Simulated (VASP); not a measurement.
# GaSiP (P4/nmm) in VASP: further runs

The runs below take GaSiP through single point, relaxation of cell and atoms, with PBE.

Program: VASP 6.6.1. These are calculated values, not measurements. Logs are shortened: lines on timing, memory, paths and dates and some standing lists are left out, and cuts for length are marked.

## (1) The cell of the first run

Symmetry: P4/nmm, No. 129, tetragonal system. Conventional cell: a = 3.836 Å, b = 3.836 Å, c = 8.287 Å, α = 90.00°, β = 90.00°, γ = 90.00°. Within 3.2 Å of Ga (site symmetry 4mm) lie 1 Si at 2.42 Å and 4 P at 2.52 Å. Within 3.2 Å of Si (site symmetry 4mm) lie 1 Ga at 2.42 Å and 4 Si at 2.72 Å. Within 3.3 Å of P (site symmetry -4m2) lie 4 Ga at 2.52 Å and 4 P at 2.71 Å.

## (2) Single point, PBE

File INCAR:

```
PREC = Accurate ; ENCUT = 520
EDIFF = 1E-6 ; ISMEAR = 0
SIGMA = 0.1 ; LREAL = False
LASPH = True ; NELM = 80
ALGO = Fast ; ISIF = 2
LWAVE = False ; LCHARG = True
GGA = PE ; LELF = True
LVHAR = True ; NBANDS = 31
```

File KPOINTS:

```
Automatic mesh
0
Gamma
  10 10 6
```

File POSCAR:

```
GaSiP
1.0
    3.8360496066      0.0000000000      0.0000000000
    0.0000000000      3.8360496066      0.0000000000
    0.0000000000      0.0000000000      8.2872376029
Ga Si P
2 2 2
Direct
    0.5000000000      0.0000000000      0.1980809272
    0.0000000000      0.5000000000      0.8019190728
    0.5000000000      0.0000000000      0.4895296568
    0.0000000000      0.5000000000      0.5104703432
    0.0000000000      0.0000000000      0.0000000000
    0.5000000000      0.5000000000      0.0000000000
```

Potentials or basis: VASP PAW PBE potentials, release 64 (Ga_d, Si, P).

Command:

```console
cat potpaw_PBE.64/Ga_d/POTCAR potpaw_PBE.64/Si/POTCAR potpaw_PBE.64/P/POTCAR > POTCAR
mpirun -np 1 vasp_std > vasp.out
```

OUTCAR:

```text
PREC = Accurate
   ENCUT = 520
   EDIFF = 1E-6
   ISMEAR = 0
   LREAL = False
   LASPH = True
   NELM = 80
   ISIF = 2
   GGA = PE

 ion  position               nearest neighbor table
   1  0.500  0.000  0.198-   3 2.42   5 2.52   6 2.52   6 2.52   5 2.52
   2  0.000  0.500  0.802-   4 2.42   5 2.52   6 2.52   5 2.52   6 2.52
   3  0.500  0.000  0.490-   1 2.42   4 2.72   4 2.72   4 2.72   4 2.72
   4  0.000  0.500  0.510-   2 2.42   3 2.72   3 2.72   3 2.72   3 2.72
   5  0.000  0.000  0.000-   1 2.52   2 2.52   2 2.52   1 2.52   6 2.71   6 2.71   6 2.71   6 2.71

   6  0.500  0.500  0.000-   1 2.52   2 2.52   1 2.52   2 2.52   5 2.71   5 2.71   5 2.71   5 2.71

  LATTYP: Found a simple tetragonal cell.
 ALAT       =     3.8360496066
 C/A-ratio  =     2.1603572562

  Lattice vectors:

 A1 = (   3.8360496066,   0.0000000000,   0.0000000000)
 A2 = (   0.0000000000,   3.8360496066,   0.0000000000)
 A3 = (   0.0000000000,   0.0000000000,   8.2872376029)

Analysis of symmetry for initial positions (statically):
=====================================================================
 Subroutine PRICEL returns:
 Original cell was already a primitive cell.

 Routine SETGRP: Setting up the symmetry group for a
 simple tetragonal supercell.

 Subroutine GETGRP returns: Found 16 space group operations
 (whereof  8 operations were pure point group operations)
 out of a pool of 16 trial point group operations.

The static configuration has the point symmetry D_2d.
 The point group associated with its full space group is D_4h.

Analysis of symmetry for dynamics (positions and initial velocities):
=====================================================================
 Subroutine PRICEL returns:
 Original cell was already a primitive cell.

 Routine SETGRP: Setting up the symmetry group for a
 simple tetragonal supercell.

 Subroutine GETGRP returns: Found 16 space group operations
 (whereof  8 operations were pure point group operations)
 out of a pool of 16 trial point group operations.

The dynamic configuration has the point symmetry D_2d.
 The point group associated with its full space group is D_4h.

 Subroutine INISYM returns: Found 16 space group operations
 (whereof  8 operations are pure point group operations),
 and found     1 'primitive' translations

----------------------------------------------------------------------------------------

                                     Primitive cell

  volume of cell :     121.9490

  direct lattice vectors                    reciprocal lattice vectors
     3.836049607  0.000000000  0.000000000     0.260684846  0.000000000  0.000000000
[... 103 lines left out ...]
   TEBEG  =    0.0;   TEEND  =   0.0 temperature during run
   PSTRESS=    0.0 pullay stress
   NELECT =      44.0000    total number of electrons
   NUPDOWN=      -1.0000    fix difference up-down
   EMIN   =  10.00;   EMAX   =-10.00  energy-range for DOS
   EFERMI =   0.00;   METHOD = LEGACY
   ISMEAR =     0;   SIGMA  =   0.10  broadening in eV -4-tet -1-fermi 0-gaus
   EFERMI_NEDOS =   21; number of points for ismear=-14 and -15
   IALGO  =     68    algorithm
   IMIX   =      4    mixing-type and parameters
     AMIX     =   0.40;   BMIX     =  1.00
     AMIX_MAG =   1.60;   BMIX_MAG =  1.00
  volume/ion in A,a.u.               =      20.32       137.16
  Fermi-wavevector in a.u.,A,eV,Ry     =   1.165466  2.202412 18.480947  1.358311
  Thomas-Fermi vector in A             =   2.301992
   LORBIT       =      0    0 simple, 1 ext, 2 COOP (PROOUT), +10 PAW based schemes
   GGA     = PE    functional components
   LHFCALC =     F    Hartree Fock is set to
   AEXX    =    0.0000 exact exchange contribution
   IVDW    =     0    specifies the selected vdW correction
   LEPSILON=     F    determine dielectric tensor
   LRPA    =     F    only Hartree local field effects (RPA)
 non-spin polarized calculation
 RMM-DIIS sequential band-by-band and
 Gauss-broadening in eV      SIGMA  =   0.10
  energy-cutoff  :      520.00
  volume of cell :      121.95
 maximum number of plane-waves:      3340
 NGX is ok and might be reduce to    30
   NGX = 15   NGY = 15   NGZ = 31

 number of electron      44.0000026 magnetization

 Free energy of the ion-electron system (eV)
  ---------------------------------------------------
  ext. energy  EPLUGINS =         0.00000000
  ---------------------------------------------------
  free energy    TOTEN  =       -25.49762582 eV

  energy without entropy =      -25.49113717  energy(sigma->0) =      -25.49438149

 E-fermi :   5.7019     XC(G=0):  -9.8008

 val. band max:        5.6765205634   @ k =   0.4000   0.4000   0.5000
 cond. band min:       5.7388413892   @ k =   0.4000   0.0000   0.5000
 fundamental gap:      0.0623208258
 Fermi energy:         5.7018878889

 k-point     1 :       0.0000    0.0000    0.0000
  band No.  band energies     occupation
      1      -9.6874      2.00000
      2      -9.6634      2.00000
      3      -9.6604      2.00000
      4      -9.6239      2.00000
      5      -9.6239      2.00000
      6      -9.6167      2.00000
[... 805 lines left out ...]
     30      10.1671      0.00000
     31      10.7971      0.00000

 [... further k-points ...]

------------------------ aborting loop because EDIFF is reached ----------------------------------------

  FORCE on cell =-STRESS in cart. coord.  units (eV):
  Direction    XX          YY          ZZ          XY          YZ          ZX
  --------------------------------------------------------------------------------------
  -------------------------------------------------------------------------------------
  Total        0.0048007      0.0048007      0.0425302      0.0000000      0.0000000      0.0000000
  in kB        0.0630726      0.0630726      0.5587655      0.0000000      0.0000000      0.0000000
  external PRESSURE =       0.2283036 kB  Pullay stress =       0.0000000 kB

 VOLUME and BASIS-vectors are now :
 -----------------------------------------------------------------------------
  energy-cutoff  :      520.00
  volume of cell :      121.95
      direct lattice vectors                 reciprocal lattice vectors
     3.836049607  0.000000000  0.000000000     0.260684846  0.000000000  0.000000000
     0.000000000  3.836049607  0.000000000     0.000000000  0.260684846  0.000000000
     0.000000000  0.000000000  8.287237603     0.000000000  0.000000000  0.120667471

 POSITION                                       TOTAL-FORCE (eV/Angst)
 -----------------------------------------------------------------------------------
      1.91802      0.00000      1.64154         0.000000      0.000000      0.012131
      0.00000      1.91802      6.64569        -0.000000     -0.000000     -0.012131
      1.91802      0.00000      4.05685        -0.000000      0.000000     -0.002179
      0.00000      1.91802      4.23039        -0.000000      0.000000      0.002179
      0.00000      0.00000      0.00000        -0.000000      0.000000      0.000000
      1.91802      1.91802      0.00000         0.000000      0.000000      0.000000
 -----------------------------------------------------------------------------------
    total drift:                                0.000000      0.000000      0.000000

  FREE ENERGIE OF THE ION-ELECTRON SYSTEM (eV)
  ---------------------------------------------------
  free  energy   TOTEN  =       -25.4976258177 eV

  energy  without entropy=      -25.4911371672  energy(sigma->0) =      -25.49438149
```

stdout:

```text
POSCAR found type information on POSCAR GaSiP
 POSCAR found :  3 types and       6 ions
 scaLAPACK will be used
 LDA part: xc-table for (Slater+PW92), standard interpolation
 POSCAR, INCAR and KPOINTS ok, starting setup
 FFT: planning ... GRIDC
 FFT: planning ... GRID_SOFT
 FFT: planning ... GRID
 WAVECAR not read
 entering main loop
```

It took 7 min on 1 thread of Oxide Virtual Turin-like, shared host; peak memory 0.39 GiB.

Results:

| Quantity | Value |
| --- | --- |
| Free energy | -25.4976 eV |
| Pressure | 0.0 GPa |
| Largest force | 0.012 eV/Å |
| Band gap on the k mesh | zero (bands 22 and 23 overlap by 0.39 eV) |

Forces in eV/Å, atoms in the order of the input:
```
Ga   0.000  0.000  0.012
Ga   0.000  0.000 -0.012
Si   0.000  0.000 -0.002
Si   0.000  0.000  0.002
P    0.000  0.000  0.000
P    0.000  0.000  0.000
```

## (3) Relaxation of cell and atoms, PBE

This run uses another cell than the first one, of 15.21 Å³/atom.

File INCAR:

```
PREC = Accurate
ENCUT = 600
EDIFF = 1E-7
ISMEAR = 0
SIGMA = 0.1
LREAL = False
LASPH = True
NELM = 60
ALGO = Normal
ISIF = 3
LWAVE = False
LCHARG = False
GGA = PE
IBRION = 2
NSW = 90
EDIFFG = -0.04
```

File KPOINTS:

```
Automatic mesh
0
Gamma
  6 6 4
```

File POSCAR:

```
GaSiP
1.0
    3.7294447896      0.0000000000      0.0000000000
    0.0000000000      3.7294447896      0.0000000000
    0.0000000000      0.0000000000      6.5633578071
Ga Si P
2 2 2
Direct
    0.5000000000      0.0000000000      0.2055000000
    0.0000000000      0.5000000000      0.7945000000
    0.5000000000      0.0000000000      0.6485000000
    0.0000000000      0.5000000000      0.3515000000
    0.0000000000      0.0000000000      0.0000000000
    0.5000000000      0.5000000000      0.0000000000
```

Potentials or basis: VASP PAW PBE potentials, release 64 (Ga_d, Si, P).

Command:

```console
cat potpaw_PBE.64/Ga_d/POTCAR potpaw_PBE.64/Si/POTCAR potpaw_PBE.64/P/POTCAR > POTCAR
mpirun -np 1 vasp_std > vasp.out
```

OUTCAR:

```text
PREC = Accurate
   ENCUT = 600
   EDIFF = 1E-7
   ISMEAR = 0
   LREAL = False
   LASPH = True
   NELM = 60
   ISIF = 3
   GGA = PE
   IBRION = 2
   NSW = 90
   EDIFFG = -0.04

 ion  position               nearest neighbor table
   1  0.500  0.000  0.206-   5 2.30   6 2.30   6 2.30   5 2.30   4 2.81   4 2.81   4 2.81   4 2.81
                             3 2.91
   2  0.000  0.500  0.794-   5 2.30   6 2.30   5 2.30   6 2.30   3 2.81   3 2.81   3 2.81   3 2.81
                             4 2.91
   3  0.500  0.000  0.648-   2 2.81   2 2.81   2 2.81   2 2.81   1 2.91   6 2.97   6 2.97   5 2.97
                             5 2.97
   4  0.000  0.500  0.352-   1 2.81   1 2.81   1 2.81   1 2.81   2 2.91   5 2.97   6 2.97   6 2.97
                             5 2.97
   5  0.000  0.000  0.000-   1 2.30   2 2.30   2 2.30   1 2.30   6 2.64   6 2.64   6 2.64   6 2.64
                             4 2.97   3 2.97   4 2.97   3 2.97
   6  0.500  0.500  0.000-   1 2.30   2 2.30   1 2.30   2 2.30   5 2.64   5 2.64   5 2.64   5 2.64
                             4 2.97   4 2.97   3 2.97   3 2.97

  LATTYP: Found a simple tetragonal cell.
 ALAT       =     3.7294447896
 C/A-ratio  =     1.7598753105

  Lattice vectors:

 A1 = (   3.7294447896,   0.0000000000,   0.0000000000)
 A2 = (   0.0000000000,   3.7294447896,   0.0000000000)
 A3 = (   0.0000000000,   0.0000000000,   6.5633578071)

Analysis of symmetry for initial positions (statically):
=====================================================================
 Subroutine PRICEL returns:
 Original cell was already a primitive cell.

 Routine SETGRP: Setting up the symmetry group for a
 simple tetragonal supercell.

 Subroutine GETGRP returns: Found 16 space group operations
 (whereof  8 operations were pure point group operations)
 out of a pool of 16 trial point group operations.

The static configuration has the point symmetry D_2d.
 The point group associated with its full space group is D_4h.

Analysis of symmetry for dynamics (positions and initial velocities):
[... 165 lines left out ...]
  ---------------------------------------------------
  ext. energy  EPLUGINS =         0.00000000
  ---------------------------------------------------
  free energy    TOTEN  =       -21.72260891 eV

  energy without entropy =      -21.70808053  energy(sigma->0) =      -21.71534472

------------------------ aborting loop because EDIFF is reached ----------------------------------------

  FORCE on cell =-STRESS in cart. coord.  units (eV):
  Direction    XX          YY          ZZ          XY          YZ          ZX
  --------------------------------------------------------------------------------------
  -------------------------------------------------------------------------------------
  Total       14.0292256     14.0292256      9.9788239      0.0000000      0.0000000      0.0000000
  in kB      246.2236909    246.2236909    175.1360285      0.0000000      0.0000000      0.0000000
  external PRESSURE =     222.5278034 kB  Pullay stress =       0.0000000 kB
[... 101 lines left out ...]
  FREE ENERGIE OF THE ION-ELECTRON SYSTEM (eV)
  ---------------------------------------------------
  free  energy   TOTEN  =       -23.6921925435 eV

  energy  without entropy=      -23.6802040925  energy(sigma->0) =      -23.68619832

[... ionic steps 4 to 39 ...]

--------------------------------------- Ionic step       40  -------------------------------------------

 number of electron      44.0000028 magnetization

------------------------ aborting loop because EDIFF is reached ----------------------------------------
[... 75 lines left out ...]
--------------------------------------- Ionic step       42  -------------------------------------------

 number of electron      44.0000026 magnetization

 Free energy of the ion-electron system (eV)
  ---------------------------------------------------
  ext. energy  EPLUGINS =         0.00000000
  ---------------------------------------------------
  free energy    TOTEN  =       -25.42724214 eV

  energy without entropy =      -25.42024408  energy(sigma->0) =      -25.42374311

 E-fermi :   7.1535     XC(G=0): -10.7496

 val. band max:        7.1169739485   @ k =   0.5000   0.5000   0.2500
 cond. band min:       7.1922026432   @ k =   0.1667   0.1667   0.2500
 fundamental gap:      0.0752286947
 Fermi energy:         7.1534802629

 k-point     1 :       0.0000    0.0000    0.0000
  band No.  band energies     occupation
      1      -8.2279      2.00000
      2      -7.6824      2.00000
      3      -7.6808      2.00000
      4      -7.6648      2.00000
      5      -7.6123      2.00000
      6      -7.6123      2.00000
[... 685 lines left out ...]
     25       9.3126      0.00000
     26       9.3126      0.00000

 [... further k-points ...]

------------------------ aborting loop because EDIFF is reached ----------------------------------------

  FORCE on cell =-STRESS in cart. coord.  units (eV):
  Direction    XX          YY          ZZ          XY          YZ          ZX
  --------------------------------------------------------------------------------------
  -------------------------------------------------------------------------------------
  Total       -0.0041780     -0.0041780      0.0379436      0.0000000      0.0000000     -0.0000000
  in kB       -0.0647247     -0.0647247      0.5878084      0.0000000      0.0000000     -0.0000000
  external PRESSURE =       0.1527864 kB  Pullay stress =       0.0000000 kB
[... 21 lines left out ...]
  FREE ENERGIE OF THE ION-ELECTRON SYSTEM (eV)
  ---------------------------------------------------
  free  energy   TOTEN  =       -25.4272421392 eV

  energy  without entropy=      -25.4202440770  energy(sigma->0) =      -25.42374311

 reached required accuracy - stopping structural energy minimisation
```

Run time: 39 min. Hardware: 1 thread of Oxide Virtual Turin-like, shared host; peak memory 0.23 GiB.

Results:

* Free energy: -25.4272 eV
* Relaxed volume: 17.24 Å³/atom
* Relaxed cell: a = 3.356 Å, b = 3.356 Å, c = 9.183 Å, α = 90.00°, β = 90.00°, γ = 90.00°
* Space group after relaxing (to 0.1 Å): P4/nmm (No. 129)
* Energy gained by relaxing: 617.4 meV/atom
* Ionic steps: 42
* Pressure after relaxing: 0.0 GPa
* Largest force after relaxing: 0.040 eV/Å

Forces in eV/Å, atoms in the order of the input:
```
Ga   0.000  0.000 -0.040
Ga   0.000  0.000  0.040
Si   0.000  0.000 -0.013
Si   0.000  0.000  0.013
P    0.000  0.000  0.000
P    0.000  0.000  0.000
```

The path:
```tsv
step	energy change (eV)	largest force (eV/Å)	pressure (GPa)	volume (Å³)
1	0.0000	4.4337	22.25	91.29
3	-1.9696	1.0809	-2.74	113.30
5	-2.2738	1.0651	4.06	100.78
7	-2.4078	0.3121	1.16	103.83
9	-2.4741	0.2692	0.17	104.83
11	-2.6854	0.7169	-2.45	106.84
13	-2.7971	1.9407	-1.93	108.46
15	-2.8924	2.0016	-1.81	108.96
17	-2.9266	1.9269	-1.76	108.91
19	-3.1583	1.3855	-2.60	107.64
21	-3.3958	0.6030	-1.50	102.68
23	-3.4756	0.1953	-1.46	102.99
25	-3.5382	0.3075	1.23	99.81
27	-3.5684	0.3712	-0.44	102.17
29	-3.5896	0.3940	-2.67	105.77
31	-3.6445	0.3599	-2.52	106.25
33	-3.6662	0.3388	-1.97	106.69
35	-3.6668	0.3466	-2.11	106.63
37	-3.7021	0.0795	0.18	103.27
39	-3.7038	0.0410	0.18	103.23
41	-3.7045	0.0470	0.03	103.39
42	-3.7046	0.0397	0.02	103.42
```

Final structure:
```xyz
6
Lattice="3.3560 0.0000 0.0000 0.0000 3.3560 0.0000 0.0000 0.0000 9.1828" Properties=species:S:1:pos:R:3 pbc="T T T"
Ga    1.6780    0.0000    2.3684
Ga    0.0000    1.6780    6.8143
Si    1.6780    0.0000    5.0858
Si    0.0000    1.6780    4.0970
P     0.0000    0.0000    0.0000
P     1.6780    1.6780    0.0000
```

Caveat: the highest band isn't always empty, so the run may have too few bands; a cell axis changed by over 15 % at a fixed basis, so the end point is rough.

The gap in the log of VASP goes by the Fermi energy; the results here count the filled bands.

A closer look at the VASP input:

The output of one of the VASP runs behind these results (GaSiP, PBE, 6×6×4 mesh) holds a warning:

```
Your highest band is occupied at some k-points! Unless you are
performing a calculation for an insulator or semiconductor, without
unoccupied bands, you have included TOO FEW BANDS!! Please increase
the parameter NBANDS in file INCAR to ensure that the highest band
is unoccupied at all k-points. It is always recommended to include
a few unoccupied bands to accelerate the convergence of
molecular-dynamics runs (even for insulators or semiconductors),
since the presence of unoccupied bands improves wavefunction
prediction and helps to suppress 'band-crossings'.
```

With 26 bands the highest one wasn't always empty. A run without an empty band can't tell whether further states should be occupied, and if they should, its results are off.

The run was repeated with this line in the INCAR, all else as before:

```
NBANDS = 37
```

The warning no longer appears.

|  | first run | second run |
| --- | --- | --- |
| energy per atom, σ → 0 (eV) | -4.2373 | -4.2372 |
| relaxed volume per atom (Å³) | 17.24 | 17.27 |
| relaxed length of the first cell vector (Å) | 3.356 | 3.354 |
| relaxed length of the third cell vector (Å) | 9.183 | 9.211 |

Here the values hardly move, which could only be known by checking.

Both runs used VASP 6.6.1, the later one in a build with local bug fixes. The second took 22 min on one core of an Intel Xeon 6975P-C, on a shared host.
